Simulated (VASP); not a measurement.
A run of VASP 6.6.1 is set up as follows.

INCAR

```
PREC = Accurate
ENCUT = 600
EDIFF = 1E-6
ISMEAR = 0
SIGMA = 0.1
LREAL = False
LASPH = True
NELM = 120
ALGO = Normal
ISIF = 2
LWAVE = False
LCHARG = False
GGA = PE
NBANDS = 36
GGA_COMPAT = False
```

KPOINTS

```
Automatic mesh
0
Gamma
  6 6 4
```

The input POSCAR:

```
Mg3NbO2
1.0
    4.7412716900      0.0000000000      0.0000000000
   -2.3706358500      4.1060617300      0.0000000000
    0.0000000000      0.0000000000      4.2129304000
Mg Nb O
3 1 2
Direct
    0.5197700900      0.4802299100      0.5000000000
    0.5197700900      0.0395401900      0.5000000000
    0.9604598100      0.4802299100      0.5000000000
    0.3333333300      0.6666666700      0.0000000000
    0.3333333300      0.6666666700      0.5000000000
    0.0000000000      0.0000000000      0.0000000000
```

Potentials or basis: VASP PAW PBE potentials, release 64 (Mg_sv, Nb_sv, O).

The run is started by

```sh
$ cat potpaw_PBE.64/Mg_sv/POTCAR potpaw_PBE.64/Nb_sv/POTCAR potpaw_PBE.64/O/POTCAR > POTCAR
$ mpirun -np 1 vasp_std > vasp.out
```

Question: Predict the pressure.

Answer: 67.4 GPa.

Question: Estimate the largest force.

Answer: 6.036 eV/Å.

Forces in eV/Å, atoms in the order of the input:
```
Mg   5.227 -3.018  0.000
Mg   0.000  6.036  0.000
Mg  -5.227 -3.018  0.000
Nb   0.000  0.000  0.000
O    0.000  0.000  0.000
O    0.000  0.000  0.000
```

Caveat: the k points lie up to 0.37 Å⁻¹ apart; the cutoff is under 1.25 times the usual one of these potentials, so pressure, stress and relaxed cells hold a basis-set (Pulay) error; an odd number of electrons without spin polarisation forces a metal; a magnetic or distorted state may lie lower.

A second look at the settings:

A setting needs another look in the VASP run above. ENCUT = 600 eV leaves little margin over the default cutoff (ENMAX) of the Mg_sv potential. An incomplete basis shows most in the stress, where it acts as a false pressure (Pulay stress), and so also in a relaxed cell. The usual choice for stresses is about 1.3 times the largest ENMAX.

So the calculation was run again with this line in the INCAR, all else as before:

```
ENCUT = 650
```

|  | first run | second run |
| --- | --- | --- |
| pressure (GPa) | 67.41 | 66.99 |
| largest force on an atom (eV/Å) | 6.036 | 6.033 |

With the change the pressure falls by 0.42 GPa. As far as this setting goes, the second run's values are the better ones. The other settings and the input cell are as before, and weren't tested.

Both runs used VASP 6.6.1, the later one in a build with local bug fixes that don't change this comparison. The second took 64 s on one core of an Intel Xeon 6975P-C, on a shared host.
